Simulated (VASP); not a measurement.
# TiO2 (Rutile) (P4_2/mnm) in VASP: settings compared

The runs below take TiO2 (Rutile) through G0W0 quasiparticle levels, band structure, phonons, with PBE, PBEsol.

All numbers are computed with VASP 6.6.1; they aren't measurements. Logs are shortened: lines on timing, memory, paths and dates and some standing lists are left out, and cuts for length are marked.

**What was measured.**

From “Shallow Valence Band of Rutile GeO2 and P-type Doping”, 2020, arxiv:2011.08928, for a bulk crystal of TiO2 at 1.6 K: band gap 3.03 eV (direct).

How close the calculation comes is told below.

**1. Starting point**

The structure is tetragonal, space group P4_2/mnm (No. 136). The conventional cell has a = 4.593 Å, b = 4.593 Å, c = 2.942 Å, α = 90.00°, β = 90.00°, γ = 90.00°. Ti (site symmetry mmm) has 6 O at 1.94 to 1.98 Å as nearest neighbours. O (site symmetry m2m) has 3 Ti at 1.94 to 1.98 Å as nearest neighbours.

**2. G0W0 quasiparticle levels, PBE**

Contents of POSCAR:

```
TiO2                                    
1.0
    4.5927071365     -0.0000000000      0.0000000000
    0.0000000000      4.5927071365      0.0000000000
    0.0000000000      0.0000000000      2.9417409262
  Ti              O             
     2     4
Direct
     0.0000000000000000    1.0000000000000000    1.0000000000000000
     0.5000000000000000    0.5000000000000000    0.5000000000000000
     0.3043249358259531    0.3043249358259531    0.0000000000000000
     0.1956750641740469    0.8043249358259531    0.5000000000000000
     0.6956750641740469    0.6956750641740469    1.0000000000000000
     0.8043249358259531    0.1956750641740469    0.5000000000000000
```

Contents of INCAR.step1:

```
PREC = Accurate ; ENCUT = 500
EDIFF = 1E-8 ; ISMEAR = 0
SIGMA = 0.01 ; LREAL = F
LASPH = T ; NELM = 80
ALGO = Fast ; LWAVE = T
LCHARG = F ; GGA = PE
KPAR = 4
```

Contents of INCAR.step2:

```
PREC = Accurate ; ENCUT = 500
EDIFF = 1E-8 ; ISMEAR = 0
SIGMA = 0.01 ; LREAL = F
LASPH = T ; NELM = 1
ALGO = Exact ; LWAVE = T
LCHARG = F ; GGA = PE
KPAR = 4 ; NBANDS = 258
LOPTICS = T ; ISTART = 1
```

Contents of INCAR.step3:

```
PREC = Accurate ; ENCUT = 500
EDIFF = 1E-8 ; ISMEAR = 0
SIGMA = 0.01 ; LREAL = F
LASPH = T ; ALGO = EVGW0
LWAVE = F ; LCHARG = F
GGA = PE ; KPAR = 4
NELMGW = 1 ; NBANDS = 258
ENCUTGW = 150 ; NOMEGA = 48
PRECFOCK = Fast ; ISTART = 1
NBANDSGW = 32
```

Contents of KPOINTS:

```
Automatic mesh
0
Gamma
  4 4 4
```

Potentials or basis: VASP PAW PBE potentials, release 64 (Ti_sv_GW, O_GW).

Launch:

```console
> cat potpaw_PBE.64/Ti_sv_GW/POTCAR potpaw_PBE.64/O_GW/POTCAR > POTCAR
> cp INCAR.step1 INCAR
> mpirun -np 4 vasp_std > vasp.out
> cp INCAR.step2 INCAR
> mpirun -np 4 vasp_std > vasp.out
> cp INCAR.step3 INCAR
> mpirun -np 4 vasp_std > vasp.out
```

OUTCAR:

```text
PREC = Accurate
   ENCUT = 500
   EDIFF = 1E-8
   ISMEAR = 0
   LREAL = F
   LASPH = T
   GGA = PE
   NELMGW = 1
   ENCUTGW = 150
   PRECFOCK = Fast
   ISTART = 1

 ion  position               nearest neighbor table
   1  0.000  0.000  0.000-   4 1.94   6 1.94   4 1.94   6 1.94   5 1.98   3 1.98
   2  0.500  0.500  0.500-   3 1.94   5 1.94   3 1.94   5 1.94   4 1.98   6 1.98
   3  0.304  0.304  0.000-   2 1.94   2 1.94   1 1.98
   4  0.196  0.804  0.500-   1 1.94   1 1.94   2 1.98
   5  0.696  0.696  0.000-   2 1.94   2 1.94   1 1.98
   6  0.804  0.196  0.500-   1 1.94   1 1.94   2 1.98

  LATTYP: Found a simple tetragonal cell.
 ALAT       =     4.5927071365
 C/A-ratio  =     0.6405243876

  Lattice vectors:

 A1 = (   4.5927071365,   0.0000000000,   0.0000000000)
 A2 = (   0.0000000000,   4.5927071365,   0.0000000000)
 A3 = (   0.0000000000,   0.0000000000,   2.9417409262)

Analysis of symmetry for initial positions (statically):
=====================================================================
 Subroutine PRICEL returns:
 Original cell was already a primitive cell.

 Routine SETGRP: Setting up the symmetry group for a
 simple tetragonal supercell.

 Subroutine GETGRP returns: Found 16 space group operations
 (whereof  8 operations were pure point group operations)
 out of a pool of 16 trial point group operations.

The static configuration has the point symmetry D_2h.
 The point group associated with its full space group is D_4h.

Analysis of symmetry for dynamics (positions and initial velocities):
=====================================================================
 Subroutine PRICEL returns:
 Original cell was already a primitive cell.

 Routine SETGRP: Setting up the symmetry group for a
 simple tetragonal supercell.

 Subroutine GETGRP returns: Found 16 space group operations
 (whereof  8 operations were pure point group operations)
 out of a pool of 16 trial point group operations.

The dynamic configuration has the point symmetry D_2h.
 The point group associated with its full space group is D_4h.

 Subroutine INISYM returns: Found 16 space group operations
 (whereof  8 operations are pure point group operations),
 and found     1 'primitive' translations

----------------------------------------------------------------------------------------

                                     Primitive cell

  volume of cell :      62.0500

  direct lattice vectors                    reciprocal lattice vectors
     4.592707136  0.000000000  0.000000000     0.217736505  0.000000000  0.000000000
     0.000000000  4.592707136  0.000000000     0.000000000  0.217736505  0.000000000
     0.000000000  0.000000000  2.941740926     0.000000000  0.000000000  0.339934761

  length of vectors
     4.592707136  4.592707136  2.941740926     0.217736505  0.217736505  0.339934761

  position of ions in fractional coordinates (direct lattice)
     0.000000000  0.000000000  0.000000000
     0.500000000  0.500000000  0.500000000
     0.304324936  0.304324936  0.000000000
     0.195675064  0.804324936  0.500000000
     0.695675064  0.695675064  0.000000000
     0.804324936  0.195675064  0.500000000

  ion indices of the primitive-cell ions
   primitive index   ion index
                 1           1
                 2           2
                 3           3
                 4           4
                 5           5
                 6           6

----------------------------------------------------------------------------------------

 KPOINTS: Automatic mesh

Automatic generation of k-mesh.
 Grid dimensions read from file:
 generate k-points for:    4    4    4

 Generating k-lattice:

  Cartesian coordinates                     Fractional coordinates (reciprocal lattice)
     0.054434126  0.000000000  0.000000000     0.250000000  0.000000000  0.000000000
     0.000000000  0.054434126  0.000000000     0.000000000  0.250000000  0.000000000
     0.000000000  0.000000000  0.084983690     0.000000000  0.000000000  0.250000000

  Length of vectors
     0.054434126  0.054434126  0.084983690

  Shift w.r.t. Gamma in fractional coordinates (k-lattice)
     0.000000000  0.000000000  0.000000000

 Subroutine IBZKPT returns following result:
 ===========================================

 Found     18 irreducible k-points:

 Following reciprocal coordinates:
            Coordinates               Weight
  0.000000  0.000000  0.000000      1.000000
  0.250000  0.000000  0.000000      4.000000
  0.500000  0.000000  0.000000      2.000000
  0.250000  0.250000  0.000000      4.000000
  0.500000  0.250000  0.000000      4.000000
  0.500000  0.500000  0.000000      1.000000
[... 10 lines left out ...]
  0.500000  0.250000  0.500000      4.000000
  0.500000  0.500000  0.500000      1.000000
   k-points           NKPTS =     18   k-points in BZ     NKDIM =     64   number of bands    NBANDS=    258
   number of dos      NEDOS =    301   number of ions     NIONS =      6
   total plane-waves  NPLWV =  31104
   dimension x,y,z NGX =    36 NGY =   36 NGZ =   24
   dimension x,y,z NGXF=    72 NGYF=   72 NGZF=   48
   ions per type =               2   4
   NGX,Y,Z   is equivalent  to a cutoff of  13.03, 13.03, 13.56 a.u.
   NGXF,Y,Z  is equivalent  to a cutoff of  26.06, 26.06, 27.13 a.u.
 SYSTEM =  unknown system
   PREC   = accura    normal or accurate (medium, high low for compatibility)
   ISTART =      1    job   : 0-new  1-cont  2-samecut
   ICHARG =      0    charge: 1-file 2-atom 10-const
   ISPIN  =      1    spin polarized calculation?
   LNONCOLLINEAR =      F non collinear calculations
   LSORBIT =      F    spin-orbit coupling
   LASPH  =      T    aspherical Exc in radial PAW
   ENCUT  =  500.0 eV  36.75 Ry    6.06 a.u.   8.37  8.37  5.36*2*pi/ulx,y,z
   NELM   =     60;   NELMIN=  2; NELMDL=  0     # of ELM steps
   EDIFF  = 0.1E-07   stopping-criterion for ELM
   LREAL  =      F    real-space projection
   EDIFFG = 0.1E-06   stopping-criterion for IOM
   NSW    =      0    number of steps for IOM
   IBRION =     -1    ionic relax: 0-MD 1-quasi-New 2-CG
   NFREE  =      0    steps in history (QN), initial steepest desc. (CG)
   ISIF   =      0    stress and relaxation
   ISYM   =      3    0-nonsym 1-usesym 2-fastsym
   POTIM  = 0.5000    time-step for ionic-motion
   TEBEG  =    0.0;   TEEND  =   0.0 temperature during run
   PSTRESS=    0.0 pullay stress
   NELECT =      48.0000    total number of electrons
   NUPDOWN=      -1.0000    fix difference up-down
   EMIN   =  10.00;   EMAX   =-10.00  energy-range for DOS
   EFERMI =   0.00;   METHOD = LEGACY
   ISMEAR =     0;   SIGMA  =   0.01  broadening in eV -4-tet -1-fermi 0-gaus
   EFERMI_NEDOS =   21; number of points for ismear=-14 and -15
   IALGO  =     38    algorithm
   IMIX   =      4    mixing-type and parameters
     AMIX     =   0.40;   BMIX     =  1.00
     AMIX_MAG =   1.60;   BMIX_MAG =  1.00
  volume/ion in A,a.u.               =      10.34        69.79
  Fermi-wavevector in a.u.,A,eV,Ry     =   1.502823  2.839924 30.728459  2.258478
  Thomas-Fermi vector in A             =   2.614014
   LORBIT       =      0    0 simple, 1 ext, 2 COOP (PROOUT), +10 PAW based schemes
   GGA     = PE    functional components
   LHFCALC =     T    Hartree Fock is set to
   PRECFOCK=fast      Normal, Fast or Accurate (Low or Medium for compatibility)
   ENCUT4O =  -1.0   cutoff for four orbital integrals eV
   NKREDX  =     1    reduce k-point grid by
   NKREDY  =     1    reduce k-point grid by
   NKREDZ  =     1    reduce k-point grid by
   AEXX    =    1.0000 exact exchange contribution
   HFSCREEN=    0.0000 screening length (either q_TF or 0.3 A-1)
   HFSCREENC=   0.0000 screening length for correlation (either q_TF or 0.3 A-1)
   ENCUTFOCK=  -1.0 apply spherical cutoff to Coloumb kernel
   IVDW    =     0    specifies the selected vdW correction
   LEPSILON=     F    determine dielectric tensor
   LRPA    =     F    only Hartree local field effects (RPA)
   LRPAFORCE           =     F    calculate RPA forces
   ENCUTGW             = 150.0    cutoff for response function in eV
   ENCUTGWSOFT         = 120.0    soft cutoff for Coulomb kernel in GW response function in eV
   ENCUTLF             =  -1.0    cutoff for local field effects
   NELMGW              =     1    number of iterations in solving QP/BSE equation
   NELMHF              =     1    number of iterations in the inner HF iteration
   NKREDLFX            =     1    NKREDLFY  =   1   NKREDLFZ  =   1
 non-spin polarized calculation
 Gauss-broadening in eV      SIGMA  =   0.01
  energy-cutoff  :      500.00
  volume of cell :       62.05
 maximum number of plane-waves:      1596
 NGX is ok and might be reduce to    36
  NGX = 18; NGY = 18; NGZ = 12
   NGX = 17   NGY = 17   NGZ = 11
 maximum number of plane-waves:       270

 QP shifts <psi_nk| G(iteration)W_0 |psi_nk>: iteration 1
 for sc-GW calculations column KS-energies equals QP-energies in previous step
 and V_xc(KS)=  KS-energies - (<T + V_ion + V_H > + <T+V_H+V_ion>^1  + <V_x>^1)

 k-point   1 :       0.0000    0.0000    0.0000
  band No.  KS-energies  QP-energies   sigma(KS)   V_xc(KS)     V^pw_x(r,r')   Z            occupation Imag(sigma)

      1     -51.9636     -52.9773     -26.6822     -24.9390     -41.6836       0.5815       2.0000       1.8763
      2     -51.9459     -52.9489     -26.6674     -24.9576     -41.6901       0.5866       2.0000       1.8771
      3     -28.2889     -29.0881     -25.2071     -23.9572     -34.5761       0.6394       2.0000       1.1796
      4     -28.2889     -29.0881     -25.2071     -23.9572     -34.5761       0.6394       2.0000       1.1796
      5     -28.1190     -28.9329     -25.4053     -24.1530     -34.6136       0.6499       2.0000       1.0803
      6     -28.1190     -28.9329     -25.4053     -24.1530     -34.6136       0.6499       2.0000       1.0803
[... 24 lines left out ...]
     31       9.5168      10.9441     -19.7770     -21.8845     -12.3228       0.6773       0.0000      -0.6976
     32      11.5617      13.0670     -20.8344     -23.0093     -14.3675       0.6921       0.0000      -0.6073

 k-point   2 :       0.2500    0.0000    0.0000
  band No.  KS-energies  QP-energies   sigma(KS)   V_xc(KS)     V^pw_x(r,r')   Z            occupation Imag(sigma)

      1     -51.9610     -52.9733     -26.6800     -24.9417     -41.6846       0.5824       2.0000       1.8763
      2     -51.9485     -52.9536     -26.6696     -24.9551     -41.6893       0.5862       2.0000       1.8769
      3     -28.2687     -29.0721     -25.2360     -23.9830     -34.5794       0.6412       2.0000       1.1655
      4     -28.2687     -29.0721     -25.2360     -23.9830     -34.5794       0.6412       2.0000       1.1655
      5     -28.1417     -28.9480     -25.3721     -24.1220     -34.6060       0.6450       2.0000       1.0968
      6     -28.1417     -28.9480     -25.3721     -24.1220     -34.6060       0.6450       2.0000       1.0968
[... 24 lines left out ...]
     31       9.8109      11.3430     -20.1148     -22.2709     -13.8883       0.7106       0.0000      -0.4397
     32      11.3722      12.8908     -20.5890     -22.7660     -14.3417       0.6976       0.0000      -0.5491

 k-point   3 :       0.5000    0.0000    0.0000
  band No.  KS-energies  QP-energies   sigma(KS)   V_xc(KS)     V^pw_x(r,r')   Z            occupation Imag(sigma)

      1     -51.9548     -52.9642     -26.6747     -24.9485     -41.6869       0.5848       2.0000       1.8765
      2     -51.9548     -52.9642     -26.6747     -24.9485     -41.6869       0.5848       2.0000       1.8765
      3     -28.2351     -29.0464     -25.2941     -24.0318     -34.5862       0.6428       2.0000       1.1371
      4     -28.2351     -29.0464     -25.2941     -24.0318     -34.5862       0.6428       2.0000       1.1371
      5     -28.1776     -28.9738     -25.3087     -24.0679     -34.5942       0.6416       2.0000       1.1278
      6     -28.1776     -28.9738     -25.3087     -24.0679     -34.5942       0.6416       2.0000       1.1278
[... 24 lines left out ...]
     31      11.0348      12.5489     -20.5605     -22.7365     -14.0867       0.6958       0.0000      -0.5628
     32      11.0348      12.5489     -20.5605     -22.7365     -14.0867       0.6958       0.0000      -0.5628

 k-point   4 :       0.2500    0.2500    0.0000
  band No.  KS-energies  QP-energies   sigma(KS)   V_xc(KS)     V^pw_x(r,r')   Z            occupation Imag(sigma)
[... 463 lines left out ...]
     31       9.8053      11.4008     -20.1771     -22.4317     -13.6697       0.7077       0.0000      -0.4380
     32      10.8070      12.2805     -20.2113     -22.3253     -13.6407       0.6970       0.0000      -0.5543

 k-point  17 :       0.5000    0.2500    0.5000
  band No.  KS-energies  QP-energies   sigma(KS)   V_xc(KS)     V^pw_x(r,r')   Z            occupation Imag(sigma)

      1     -51.9114     -52.9313     -26.7013     -24.9858     -41.7060       0.5945       2.0000       1.8753
      2     -51.9114     -52.9313     -26.7013     -24.9858     -41.7060       0.5945       2.0000       1.8753
      3     -28.5329     -29.4169     -25.1755     -23.8116     -34.5613       0.6481       2.0000       1.2918
      4     -28.5329     -29.4169     -25.1755     -23.8116     -34.5613       0.6481       2.0000       1.2918
      5     -28.1355     -28.9349     -25.3608     -24.1247     -34.6076       0.6467       2.0000       1.1021
      6     -28.1355     -28.9349     -25.3608     -24.1247     -34.6076       0.6467       2.0000       1.1021
[... 24 lines left out ...]
     31      10.1771      11.7413     -20.2746     -22.5027     -13.8009       0.7020       0.0000      -0.4628
     32      10.1771      11.7413     -20.2746     -22.5027     -13.8009       0.7020       0.0000      -0.4628

 k-point  18 :       0.5000    0.5000    0.5000
  band No.  KS-energies  QP-energies   sigma(KS)   V_xc(KS)     V^pw_x(r,r')   Z            occupation Imag(sigma)

      1     -51.9114     -52.9329     -26.7011     -24.9858     -41.7060       0.5955       2.0000       1.8753
      2     -51.9114     -52.9329     -26.7011     -24.9858     -41.7060       0.5955       2.0000       1.8753
      3     -28.5269     -29.4156     -25.1891     -23.8212     -34.5636       0.6497       2.0000       1.2881
      4     -28.5269     -29.4156     -25.1891     -23.8212     -34.5636       0.6497       2.0000       1.2881
      5     -28.1417     -28.9328     -25.3443     -24.1143     -34.6046       0.6431       2.0000       1.1062
      6     -28.1417     -28.9328     -25.3443     -24.1143     -34.6046       0.6431       2.0000       1.1062
[... 24 lines left out ...]
     31      10.8651      12.3571     -20.3632     -22.5027     -13.8974       0.6974       0.0000      -0.5409
     32      10.8651      12.3571     -20.3632     -22.5027     -13.8974       0.6974       0.0000      -0.5409
```

It took 7.9 min on 4 MPI ranks of Intel Xeon 6975P-C (Granite Rapids), shared host; peak memory 1.1 GiB.

What came out:

```yaml
Band_gap_on_the_k_mesh_mean-field_level: 1.88 eV, direct
Quasiparticle_gap: 3.44 eV
Least_direct_quasiparticle_gap: 3.49 eV
```

Mean-field levels at points of the mesh, in eV from the valence-band top:
| k point | band 22 | band 23 | band 24 | band 25 | band 26 | band 27 |
| --- | --- | --- | --- | --- | --- | --- |
| (0.00, 0.00, 0.00) | -0.46 | -0.46 | 0.00 | 1.88 | 2.17 | 2.45 |
| (0.50, 0.00, 0.00) | -1.63 | -0.75 | -0.75 | 2.56 | 2.56 | 3.08 |
| (0.50, 0.50, 0.00) | -1.29 | -1.08 | -1.08 | 1.91 | 1.91 | 2.56 |
| (0.00, 0.00, 0.50) | -2.38 | -1.43 | -1.43 | 3.00 | 3.03 | 3.26 |
| (0.50, 0.00, 0.50) | -2.05 | -1.04 | -1.04 | 1.93 | 1.93 | 3.27 |
| (0.50, 0.50, 0.50) | -1.30 | -0.67 | -0.67 | 2.63 | 2.65 | 3.24 |

Caveat: the k mesh is coarse (spacing up to 0.53 Å⁻¹), so the values aren't converged; screening cutoff and mesh are small and nothing is extrapolated, so the quasiparticle values aren't converged. A k mesh can miss the band edges.

[end of part 1 of 2]

A second look at the settings:

There is a warning in the output of one of the VASP runs behind these results (TiO2, GW on PBE, 4×4×4 mesh):

```
Automatic setting of frequency mesh for GW failed. Frequency mesh
properly not suitable for determining QP energies. Consider
increasing number of kpoints.
```

The frequency grid, with NOMEGA = 48 and OMEGAMAX left to VASP, is too coarse for a Kohn–Sham gap of 1.88 eV. The warning speaks of k-points, but it appears when OMEGAMAX/NOMEGA is more than about half the Kohn–Sham gap, and a denser frequency grid ends it on the same k mesh.

The run was repeated with these lines in the INCAR, and nothing else changed:

```
NOMEGA = 96
OMEGAMAX = 30
```

The warning no longer appears. A third run, with NOMEGA = 192, tests whether that is enough.

|  | first run | second run | third run |
| --- | --- | --- | --- |
| quasiparticle gap (eV) | 3.44 | 3.22 | 3.18 |
| least direct quasiparticle gap (eV) | 3.49 | 3.28 | 3.25 |

The coarse grid made the gap 0.22 eV wider than the second run's. Refining further moves it by only 0.04 eV, so about 3.18 eV is the value to keep from these settings. The k mesh, the bands and the response cutoff are unchanged, so this says nothing about their convergence.

All runs used VASP 6.6.1, the later ones in a build with local bug fixes that don't change this comparison. The second took 57 min on one core of an Intel Xeon Platinum 8375C, on a shared host.
